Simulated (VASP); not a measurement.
# Ga3BiO4 (I-42m) in VASP: a series of runs

Runs on Ga3BiO4. Level: PBE. Tasks: single point, relaxation of cell and atoms.

Everything below comes from runs of VASP 6.6.1. Logs are shortened: lines on timing, memory, paths and dates and some standing lists are left out, and cuts for length are marked.

## Step 1: Starting point

The structure is tetragonal, space group I-42m (No. 121). The conventional cell has a = 4.344 Å, b = 4.344 Å, c = 12.787 Å, α = 90.00°, β = 90.00°, γ = 90.00°. Ga (site symmetry -4) has 4 O at 1.88 Å as nearest neighbours. Ga (site symmetry -42m) is surrounded by 4 O at 2.64 Å. Bi (site symmetry -42m) is surrounded by 4 O at 2.59 Å. O (site symmetry m) is surrounded by 2 Ga at 1.88 Å.

The cell was built by a generator and needn't be a form met in nature.

## Step 2: Single point, PBE

Contents of INCAR:

```
ALGO = Fast
EDIFF = 1E-5
ENCUT = 520
GGA = PE
ISIF = 2
ISMEAR = 0
KPAR = 4
LASPH = T
LCHARG = F
LREAL = Auto
LWAVE = F
NBANDS = 49
NELM = 80
PREC = Normal
SIGMA = 0.15
```

Contents of KPOINTS:

```
k-points
0
Gamma
  5 5 5
```

Contents of POSCAR:

```
Ga3BiO4
1.0
   -2.1721300000      2.1721300000      6.3933100000
    2.1721300000     -2.1721300000      6.3933100000
    2.1721300000      2.1721300000     -6.3933100000
Ga Bi O
3 1 4
Direct
    0.2500000000      0.7500000000      0.5000000000
    0.7500000000      0.2500000000      0.5000000000
    0.0000000000      0.0000000000      0.0000000000
    0.5000000000      0.5000000000      0.0000000000
    0.0906710000      0.0906710000      0.5125020000
    0.4218310000      0.9093290000      0.0000000000
    0.5781690000      0.5781690000      0.4874980000
    0.9093290000      0.4218310000      0.0000000000
```

Potentials or basis: VASP PAW PBE potentials, release 64 (Ga_d, Bi_d, O).

Launch:

```sh
cat potpaw_PBE.64/Ga_d/POTCAR potpaw_PBE.64/Bi_d/POTCAR potpaw_PBE.64/O/POTCAR > POTCAR
mpirun -np 4 vasp_std > vasp.out
```

OUTCAR:

```text
EDIFF = 1E-5
   ENCUT = 520
   GGA = PE
   ISIF = 2
   ISMEAR = 0
   LASPH = T
   LREAL = Auto
   NELM = 80
   PREC = Normal

 ion  position               nearest neighbor table
   1  0.250  0.750  0.500-   5 1.88   6 1.88   7 1.88   8 1.88
   2  0.750  0.250  0.500-   5 1.88   7 1.88   8 1.88   6 1.88
   3  0.000  0.000  0.000-   4 3.07   4 3.07   4 3.07   4 3.07
   4  0.500  0.500  0.000-   5 2.59   6 2.59   8 2.59   7 2.59   3 3.07   3 3.07   3 3.07   3 3.07

   5  0.091  0.091  0.513-   1 1.88   2 1.88   4 2.59
   6  0.422  0.909  0.000-   2 1.88   1 1.88   4 2.59
   7  0.578  0.578  0.487-   1 1.88   2 1.88   4 2.59
   8  0.909  0.422  0.000-   1 1.88   2 1.88   4 2.59

  LATTYP: Found a body centered tetragonal cell.
 ALAT       =     4.3442600000
 C/A-ratio  =     2.9433367248

  Lattice vectors:

 A1 = (  -2.1721300000,   2.1721300000,   6.3933100000)
 A2 = (   2.1721300000,  -2.1721300000,   6.3933100000)
 A3 = (   2.1721300000,   2.1721300000,  -6.3933100000)

Analysis of symmetry for initial positions (statically):
=====================================================================
 Subroutine PRICEL returns:
 Original cell was already a primitive cell.

 Routine SETGRP: Setting up the symmetry group for a
 body centered tetragonal supercell.

 Subroutine GETGRP returns: Found  8 space group operations
 (whereof  8 operations were pure point group operations)
 out of a pool of 16 trial point group operations.

The static configuration has the point symmetry D_2d.

Analysis of symmetry for dynamics (positions and initial velocities):
=====================================================================
 Subroutine PRICEL returns:
 Original cell was already a primitive cell.

 Routine SETGRP: Setting up the symmetry group for a
 body centered tetragonal supercell.

 Subroutine GETGRP returns: Found  8 space group operations
 (whereof  8 operations were pure point group operations)
 out of a pool of 16 trial point group operations.

The dynamic configuration has the point symmetry D_2d.

 Subroutine INISYM returns: Found  8 space group operations
 (whereof  8 operations are pure point group operations),
 and found     1 'primitive' translations

----------------------------------------------------------------------------------------

                                     Primitive cell

  volume of cell :     120.6584

  direct lattice vectors                    reciprocal lattice vectors
    -2.172130000  2.172130000  6.393310000     0.000000000  0.230188801  0.078206750
     2.172130000 -2.172130000  6.393310000     0.230188801  0.000000000  0.078206750
     2.172130000  2.172130000 -6.393310000     0.230188801  0.230188801  0.000000000

  length of vectors
     7.093004316  7.093004316  7.093004316     0.243111456  0.243111456  0.325536124

  position of ions in fractional coordinates (direct lattice)
     0.250000000  0.750000000  0.500000000
     0.750000000  0.250000000  0.500000000
     0.000000000  0.000000000  0.000000000
     0.500000000  0.500000000  0.000000000
     0.090671000  0.090671000  0.512502000
     0.421831000  0.909329000  0.000000000
     0.578169000  0.578169000  0.487498000
     0.909329000  0.421831000  0.000000000

  ion indices of the primitive-cell ions
   primitive index   ion index
                 1           1
                 2           2
                 3           3
                 4           4
                 5           5
                 6           6
                 7           7
                 8           8

----------------------------------------------------------------------------------------

 KPOINTS: k-points

Automatic generation of k-mesh.
 Grid dimensions read from file:
 generate k-points for:    5    5    5

 Generating k-lattice:

  Cartesian coordinates                     Fractional coordinates (reciprocal lattice)
     0.000000000  0.046037760  0.015641350     0.200000000 -0.000000000  0.000000000
     0.046037760  0.000000000  0.015641350    -0.000000000  0.200000000  0.000000000
     0.046037760  0.046037760  0.000000000     0.000000000  0.000000000  0.200000000

  Length of vectors
     0.048622291  0.048622291  0.065107225

  Shift w.r.t. Gamma in fractional coordinates (k-lattice)
     0.000000000  0.000000000  0.000000000

 Subroutine IBZKPT returns following result:
 ===========================================

 Found     18 irreducible k-points:

 Following reciprocal coordinates:
            Coordinates               Weight
  0.000000  0.000000  0.000000      1.000000
  0.200000 -0.000000  0.000000      8.000000
  0.400000 -0.000000  0.000000      8.000000
  0.200000  0.200000  0.000000      8.000000
  0.400000  0.200000  0.000000     16.000000
 -0.400000  0.200000 -0.000000     16.000000
[... 10 lines left out ...]
 -0.400000  0.400000  0.400000      4.000000
 -0.400000 -0.400000  0.400000      2.000000
   k-points           NKPTS =     18   k-points in BZ     NKDIM =     18   number of bands    NBANDS=     49
   number of dos      NEDOS =    301   number of ions     NIONS =      8
   total plane-waves  NPLWV =  64000
   dimension x,y,z NGX =    40 NGY =   40 NGZ =   40
   dimension x,y,z NGXF=    80 NGYF=   80 NGZF=   80
   ions per type =               3   1   4
   NGX,Y,Z   is equivalent  to a cutoff of   9.38,  9.38,  9.38 a.u.
   NGXF,Y,Z  is equivalent  to a cutoff of  18.75, 18.75, 18.75 a.u.
 SYSTEM =  unknown system
   PREC   = normal    normal or accurate (medium, high low for compatibility)
   ISTART =      0    job   : 0-new  1-cont  2-samecut
   ICHARG =      2    charge: 1-file 2-atom 10-const
   ISPIN  =      1    spin polarized calculation?
   LNONCOLLINEAR =      F non collinear calculations
   LSORBIT =      F    spin-orbit coupling
   LASPH  =      T    aspherical Exc in radial PAW
   ENCUT  =  520.0 eV  38.22 Ry    6.18 a.u.  13.19 13.19 13.19*2*pi/ulx,y,z
   NELM   =     80;   NELMIN=  2; NELMDL= -5     # of ELM steps
   EDIFF  = 0.1E-04   stopping-criterion for ELM
   LREAL  =      T    real-space projection
   EDIFFG = 0.1E-03   stopping-criterion for IOM
   NSW    =      0    number of steps for IOM
   IBRION =     -1    ionic relax: 0-MD 1-quasi-New 2-CG
   NFREE  =      0    steps in history (QN), initial steepest desc. (CG)
   ISIF   =      2    stress and relaxation
   ISYM   =      2    0-nonsym 1-usesym 2-fastsym
   POTIM  = 0.5000    time-step for ionic-motion
   TEBEG  =    0.0;   TEEND  =   0.0 temperature during run
   PSTRESS=    0.0 pullay stress
   NELECT =      78.0000    total number of electrons
   NUPDOWN=      -1.0000    fix difference up-down
   EMIN   =  10.00;   EMAX   =-10.00  energy-range for DOS
   EFERMI =   0.00;   METHOD = LEGACY
   ISMEAR =     0;   SIGMA  =   0.15  broadening in eV -4-tet -1-fermi 0-gaus
   EFERMI_NEDOS =   21; number of points for ismear=-14 and -15
   IALGO  =     68    algorithm
   IMIX   =      4    mixing-type and parameters
     AMIX     =   0.40;   BMIX     =  1.00
     AMIX_MAG =   1.60;   BMIX_MAG =  1.00
  volume/ion in A,a.u.               =      15.08       101.78
  Fermi-wavevector in a.u.,A,eV,Ry     =   1.415535  2.674973 27.262524  2.003739
  Thomas-Fermi vector in A             =   2.536963
   LORBIT       =      0    0 simple, 1 ext, 2 COOP (PROOUT), +10 PAW based schemes
   GGA     = PE    functional components
   LHFCALC =     F    Hartree Fock is set to
   AEXX    =    0.0000 exact exchange contribution
   IVDW    =     0    specifies the selected vdW correction
   LEPSILON=     F    determine dielectric tensor
   LRPA    =     F    only Hartree local field effects (RPA)
 non-spin polarized calculation
 RMM-DIIS sequential band-by-band and
 Gauss-broadening in eV      SIGMA  =   0.15
  energy-cutoff  :      520.00
  volume of cell :      120.66
 maximum number of plane-waves:      3279
   NGX = 27   NGY = 27   NGZ = 27

 number of electron      77.9999971 magnetization

 Free energy of the ion-electron system (eV)
  ---------------------------------------------------
  ext. energy  EPLUGINS =         0.00000000
  ---------------------------------------------------
  free energy    TOTEN  =       -42.42112285 eV

  energy without entropy =      -42.40928613  energy(sigma->0) =      -42.41520449

 E-fermi :   5.3081     XC(G=0): -10.5583

 val. band max:        5.2333058941   @ k =  -0.2000  -0.4000   0.2000
 cond. band min:       5.3247178125   @ k =   0.2000  -0.0000   0.0000
 fundamental gap:      0.0914119184
 Fermi energy:         5.3080981829

 k-point     1 :       0.0000    0.0000    0.0000
  band No.  band energies     occupation
      1     -18.0015      2.00000
      2     -17.9681      2.00000
      3     -17.9681      2.00000
      4     -17.8821      2.00000
      5     -17.8788      2.00000
      6     -14.3843      2.00000
[... 41 lines left out ...]
     48      11.7896      0.00000
     49      12.0438      0.00000

 k-point     2 :       0.2000   -0.0000    0.0000
  band No.  band energies     occupation
      1     -17.9994      2.00000
      2     -17.9700      2.00000
      3     -17.9679      2.00000
      4     -17.8832      2.00000
      5     -17.8748      2.00000
      6     -14.2860      2.00000
[... 41 lines left out ...]
     48      11.5688      0.00000
     49      12.0761      0.00000

 k-point     3 :       0.4000   -0.0000    0.0000
  band No.  band energies     occupation
      1     -17.9963      2.00000
      2     -17.9732      2.00000
      3     -17.9676      2.00000
      4     -17.8848      2.00000
      5     -17.8682      2.00000
      6     -14.0341      2.00000
[... 769 lines left out ...]
     48      11.6663      0.00000
     49      12.2285      0.00000

 k-point    18 :      -0.4000   -0.4000    0.4000
  band No.  band energies     occupation
      1     -18.0002      2.00000
      2     -17.9680      2.00000
      3     -17.9680      2.00000
      4     -17.8823      2.00000
      5     -17.8788      2.00000
      6     -14.3467      2.00000
[... 41 lines left out ...]
     48      11.8780      0.00000
     49      12.4722      0.00000

------------------------ aborting loop because EDIFF is reached ----------------------------------------

  FORCE on cell =-STRESS in cart. coord.  units (eV):
  Direction    XX          YY          ZZ          XY          YZ          ZX
  --------------------------------------------------------------------------------------
  -------------------------------------------------------------------------------------
  Total       -0.1137346     -0.1137346      0.1214088      0.0000000      0.0000000      0.0000000
  in kB       -1.5102389     -1.5102389      1.6121419      0.0000000      0.0000000      0.0000000
  external PRESSURE =      -0.4694453 kB  Pullay stress =       0.0000000 kB

 VOLUME and BASIS-vectors are now :
 -----------------------------------------------------------------------------
  energy-cutoff  :      520.00
  volume of cell :      120.66
      direct lattice vectors                 reciprocal lattice vectors
    -2.172130000  2.172130000  6.393310000     0.000000000  0.230188801  0.078206750
     2.172130000 -2.172130000  6.393310000     0.230188801  0.000000000  0.078206750
     2.172130000  2.172130000 -6.393310000     0.230188801  0.230188801  0.000000000

 POSITION                                       TOTAL-FORCE (eV/Angst)
 -----------------------------------------------------------------------------------
      2.17213      0.00000      3.19665        -0.000000     -0.000000     -0.000000
      0.00000      2.17213      3.19665        -0.000000      0.000000     -0.000000
      0.00000      0.00000      0.00000        -0.000000      0.000000     -0.000000
      0.00000      0.00000      6.39331        -0.000000      0.000000     -0.000000
      1.11322      1.11322     -2.11721        -0.000338     -0.000338      0.017761
      1.05891     -1.05891      8.51052         0.000338     -0.000338     -0.017761
      1.05891      1.05891      4.27610         0.000338      0.000338      0.017761
     -1.05891      1.05891      8.51052        -0.000338      0.000338     -0.017761
 -----------------------------------------------------------------------------------
    total drift:                               -0.000013     -0.000013     -0.000085

  FREE ENERGIE OF THE ION-ELECTRON SYSTEM (eV)
  ---------------------------------------------------
  free  energy   TOTEN  =       -42.4211228471 eV

  energy  without entropy=      -42.4092861258  energy(sigma->0) =      -42.41520449
```

Wall time 60 s (4 MPI ranks of Intel Xeon Platinum 8488C (Sapphire Rapids), shared host); peak memory 0.27 GiB.

Results:

```yaml
Free_energy: -42.4211 eV
Pressure: 0.0 GPa
Largest_force: 0.018 eV/Å
Band_gap_on_the_k_mesh: none (metal or under the smearing width)
```

Forces in eV/Å, atoms in the order of the input:
```
Ga   0.000  0.000  0.000
Ga   0.000  0.000  0.000
Ga   0.000  0.000  0.000
Bi   0.000  0.000  0.000
O    0.000  0.000  0.018
O    0.000  0.000 -0.018
O    0.000  0.000  0.018
O    0.000  0.000 -0.018
```

Stress tensor (GPa, compression positive):
```
-0.15  0.00  0.00
 0.00 -0.15  0.00
 0.00  0.00  0.16
```

Levels at points of the mesh, in eV from the Fermi level:
| k point | band 36 | band 37 | band 38 | band 39 | band 40 | band 41 | band 42 | band 43 |
| --- | --- | --- | --- | --- | --- | --- | --- | --- |
| (0.00, 0.00, 0.00) | -2.26 | -2.26 | -1.59 | -0.14 | -0.14 | 1.88 | 2.33 | 4.93 |

Caveat: the k mesh is coarse (spacing up to 0.41 Å⁻¹), so the values aren't converged; spin-orbit coupling is left out, which moves the levels of the heavy elements.

## Step 3: Relaxation of cell and atoms, PBE

Contents of INCAR:

```
SYSTEM = Ga3BiO4
ALGO = Fast
EDIFF = 1E-5
EDIFFG = -0.03
ENCUT = 520
GGA = PE
IBRION = 2
ISIF = 3
ISMEAR = 0
ISYM = 0
KPAR = 4
LASPH = .TRUE.
LCHARG = .FALSE.
LREAL = Auto
LWAVE = .FALSE.
NELM = 80
NSW = 110
PREC = Normal
SIGMA = 0.15
```

Contents of KPOINTS:

```
k-points
0
G
  5 5 5
  0 0 0
```

Contents of POSCAR:

```
Ga3BiO4
1.0
   -2.1747904200      2.0741920600      6.3629668000
    2.1728368600     -2.2381664800      6.4180134700
    2.1886440900      2.2520201500     -6.4186771900
Ga Bi O
3 1 4
Direct
    0.2333957500      0.7486904700      0.4844818500
    0.7310107700      0.2376793600      0.4786880300
    0.9991513000      0.9980138000      0.0014288000
    0.5023634600      0.4883144600      0.9961082500
    0.0898354800      0.0831170000      0.5001639600
    0.4289877500      0.9031511200      0.9986098100
    0.5855661900      0.5780972100      0.4978687600
    0.8935670000      0.3976881500      0.9802336800
```

Potentials or basis: VASP PAW PBE potentials, release 64 (Ga_d, Bi_d, O).

Launch:

```sh
cat potpaw_PBE.64/Ga_d/POTCAR potpaw_PBE.64/Bi_d/POTCAR potpaw_PBE.64/O/POTCAR > POTCAR
mpirun -np 4 vasp_std > vasp.out
```

Run time: 26 min. Hardware: 4 MPI ranks of Intel Xeon Platinum 8488C (Sapphire Rapids), shared host; peak memory 0.39 GiB.

The run converged. Its results:

- Free energy: -42.4227 eV
- Relaxed volume: 15.08 Å³/atom
- Relaxed cell: a = 7.067 Å, b = 7.135 Å, c = 7.103 Å, α = 144.39°, β = 144.43°, γ = 51.23°
- Space group after relaxing (to 0.05 Å): Cm (No. 8)
- Energy gained by relaxing: 25.2 meV/atom
- Ionic steps: 27
- Pressure after relaxing: 0.0 GPa
- Largest force after relaxing: 0.029 eV/Å
- Band gap on the k mesh: none (metal or under the smearing width)

Forces on the atoms (eV/Å):
```
Ga   0.026  0.005 -0.008
Ga  -0.002 -0.017 -0.018
Ga   0.006  0.008 -0.003
Bi  -0.018  0.023  0.004
O   -0.015  0.004  0.009
O    0.001 -0.019 -0.010
O    0.012  0.001  0.016
O   -0.010 -0.005  0.010
```

Stress tensor (GPa, compression positive):
```
 0.07  0.03  0.11
 0.03  0.06 -0.08
 0.11 -0.08 -0.03
```

The path:
```csv
step,energy change (eV),largest force (eV/Å),pressure (GPa),volume (Å³)
1,0.0000,1.7826,-0.44,120.56
2,-0.1060,1.1589,0.44,119.83
3,-0.1441,0.7099,-0.23,120.10
4,-0.1779,0.2785,0.57,119.68
5,-0.1792,0.3556,0.79,119.58
6,-0.1936,0.1774,-0.11,120.65
7,-0.1939,0.1856,-0.24,120.81
8,-0.1972,0.1172,-0.16,120.68
9,-0.1973,0.1258,-0.12,120.66
10,-0.1988,0.0580,0.04,120.41
11,-0.1989,0.0579,0.13,120.37
12,-0.1989,0.0570,0.24,120.34
13,-0.1994,0.0533,-0.12,120.59
14,-0.1994,0.0523,0.02,120.57
15,-0.1994,0.0532,-0.21,120.59
16,-0.1994,0.0511,-0.14,120.58
17,-0.2001,0.0463,-0.08,120.55
18,-0.2002,0.0527,-0.03,120.53
19,-0.2002,0.0796,0.01,120.51
20,-0.2003,0.0552,-0.02,120.53
21,-0.2003,0.0632,-0.04,120.52
22,-0.2003,0.0610,-0.04,120.52
23,-0.2003,0.0602,-0.02,120.52
24,-0.2009,0.0332,0.06,120.47
25,-0.2009,0.0340,0.11,120.46
26,-0.2009,0.0417,0.13,120.44
27,-0.2015,0.0292,0.04,120.63
```

Final structure:
```
CELL_PARAMETERS angstrom
-2.15096 2.13481 6.38400
2.20315 -2.19352 6.42197
2.15033 2.19291 -6.40416
ATOMIC_POSITIONS crystal
Ga 0.24529 0.74304 0.49289
Ga 0.74437 0.24246 0.49170
Ga 0.99766 0.98710 0.99144
Bi 0.49870 0.48796 0.99102
O 0.08755 0.08199 0.50526
O 0.41347 0.90449 0.99211
O 0.57570 0.56953 0.48078
O 0.90114 0.41818 0.99239
```

Levels at points of the mesh, in eV from the Fermi level:
| k point | band 37 | band 38 | band 39 | band 40 | band 41 | band 42 |
| --- | --- | --- | --- | --- | --- | --- |
| (0.00, 0.00, 0.00) | -2.24 | -1.59 | -0.16 | -0.12 | 1.89 | 2.33 |

Caveat: the k mesh is coarse (spacing up to 0.41 Å⁻¹), so the values aren't converged; spin-orbit coupling is left out, which moves the levels of the heavy elements.

The «fundamental gap» in VASP's log is the distance between the sampled levels on either side of the Fermi energy, which even a metal has on a finite mesh.

Follow-up:

The output of the VASP runs behind these results holds a warning:

```
You have a (more or less) 'small supercell' and for smaller cells
it is recommended to use the reciprocal-space projection scheme!
The real-space optimization is not efficient for small cells and it
is also less accurate ...
Therefore, set LREAL=.FALSE. in the INCAR file.
```

LREAL evaluates the projectors on a real-space grid. That approximation is meant to save time in large cells, and LREAL = .FALSE. avoids its error.

The runs in the next table were repeated with the change shown and all else as before. The warning no longer appears.

| run | change | quantity | first run | second run |
| --- | --- | --- | --- | --- |
| Ga3BiO4, PBE, 5×5×5 mesh, relaxed cell | LREAL Auto → .FALSE. | relaxed volume per atom (Å³) | 15.08 | 15.05 |
| Ga3BiO4, PBE, 5×5×5 mesh, fixed geometry | LREAL Auto → .FALSE. | pressure (GPa) | -0.05 | -0.02 |

The changes in the table are small in absolute terms, which could only be known by checking.

All runs used VASP 6.6.1, the later ones in a build with local bug fixes. The second runs took 70 s to 29 min each on one core of an Intel Xeon, on a shared host.
